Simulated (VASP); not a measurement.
# SiC: G0W0 quasiparticle levels with PBE

SiC:

```
Si C
1.0
     0.00000    2.17900    2.17900
     2.17900    0.00000    2.17900
     2.17900    2.17900    0.00000
Si C
1 1
Direct
  0.00000 0.00000 0.00000
  0.25000 0.25000 0.25000
```

- Program: VASP 6.6.1
- Task: G0W0 quasiparticle levels
- Functional: PBE
- Potentials or basis: VASP PAW PBE potentials, release 64 (Si_GW, C_GW)
- Cutoff: 500 eV
- k mesh: 2 × 2 × 2
- Occupations: gaussian, width 0.01 eV
- Spin: no spin polarisation
- Dipole correction: no
- GW scheme: G0W0
- GW iterations: 1
- Cutoff of the response function: 200
- Frequency points: 48
- Empty bands: 291
- Further INCAR settings: ALGO = EVGW0; EDIFF = 1e-08; NBANDS = 295

- Band gap on the k mesh, mean-field level: 0.94 eV, indirect (least direct gap 4.30 eV)
- Quasiparticle gap: 1.57 eV
- Least direct quasiparticle gap: 5.12 eV

Mean-field levels at points of the mesh, in eV from the valence-band top:
| k point | band 1 | band 2 | band 3 | band 4 | band 5 | band 6 | band 7 | band 8 |
| --- | --- | --- | --- | --- | --- | --- | --- | --- |
| (0.00, 0.00, 0.00) | -15.65 | 0.00 | 0.00 | 0.00 | 6.16 | 6.84 | 6.84 | 6.84 |
| (0.50, 0.00, 0.00) | -11.98 | -8.85 | -1.11 | -1.11 | 5.15 | 6.76 | 6.76 | 9.87 |
| (0.50, 0.50, 0.00) | -10.46 | -8.10 | -3.36 | -3.36 | 0.94 | 3.91 | 13.82 | 13.82 |

Run time: 29 s on 1 thread of Intel Xeon 8259CL, with other jobs on the host, peak memory 0.17 GiB.

Caveat: the k points lie up to 1.25 Å⁻¹ apart; screening cutoff and mesh are small and nothing is extrapolated, so the quasiparticle values aren't converged. A k mesh can miss the band edges.

Follow-up:

The output of the VASP run above holds a warning:

```
Automatic setting of frequency mesh for GW failed. Frequency mesh
properly not suitable for determining QP energies. Consider
increasing number of kpoints.
```

The frequency grid, with NOMEGA = 48 and OMEGAMAX left to VASP, is too coarse for a Kohn–Sham gap of 0.94 eV. The warning speaks of k-points, but it appears when OMEGAMAX/NOMEGA is more than about half the Kohn–Sham gap, and a denser frequency grid ends it on the same k mesh.

So the calculation was run again with these lines in the INCAR, all else as before:

```
NOMEGA = 96
OMEGAMAX = 30
```

The warning no longer appears. A third run, with NOMEGA = 192, tests whether that is enough.

|  | first run | second run | third run |
| --- | --- | --- | --- |
| quasiparticle gap (eV) | 1.57 | 1.58 | 1.65 |
| least direct quasiparticle gap (eV) | 5.12 | 5.09 | 5.12 |

The gap is not yet settled: the two finer grids differ by 0.07 eV. VASP's default broadening (CSHIFT) shrinks with the grid's spacing, so finer grids also sharpen the poles, and the three values, 1.57 to 1.65 eV, show the uncertainty from this source. The k mesh, the bands and the response cutoff are unchanged, so this says nothing about their convergence.

All runs used VASP 6.6.1, the later ones in a build with local bug fixes that don't change this comparison. The second took 16 s on one core of an Intel Xeon Platinum 8259CL, on a shared host.

The calculation was launched with:

```sh
cat potpaw_PBE.64/Si_GW/POTCAR potpaw_PBE.64/C_GW/POTCAR > POTCAR
cp INCAR.step1 INCAR
mpirun -np 1 vasp_std > vasp.out
cp INCAR.step2 INCAR
mpirun -np 1 vasp_std > vasp.out
cp INCAR.step3 INCAR
mpirun -np 1 vasp_std > vasp.out
```
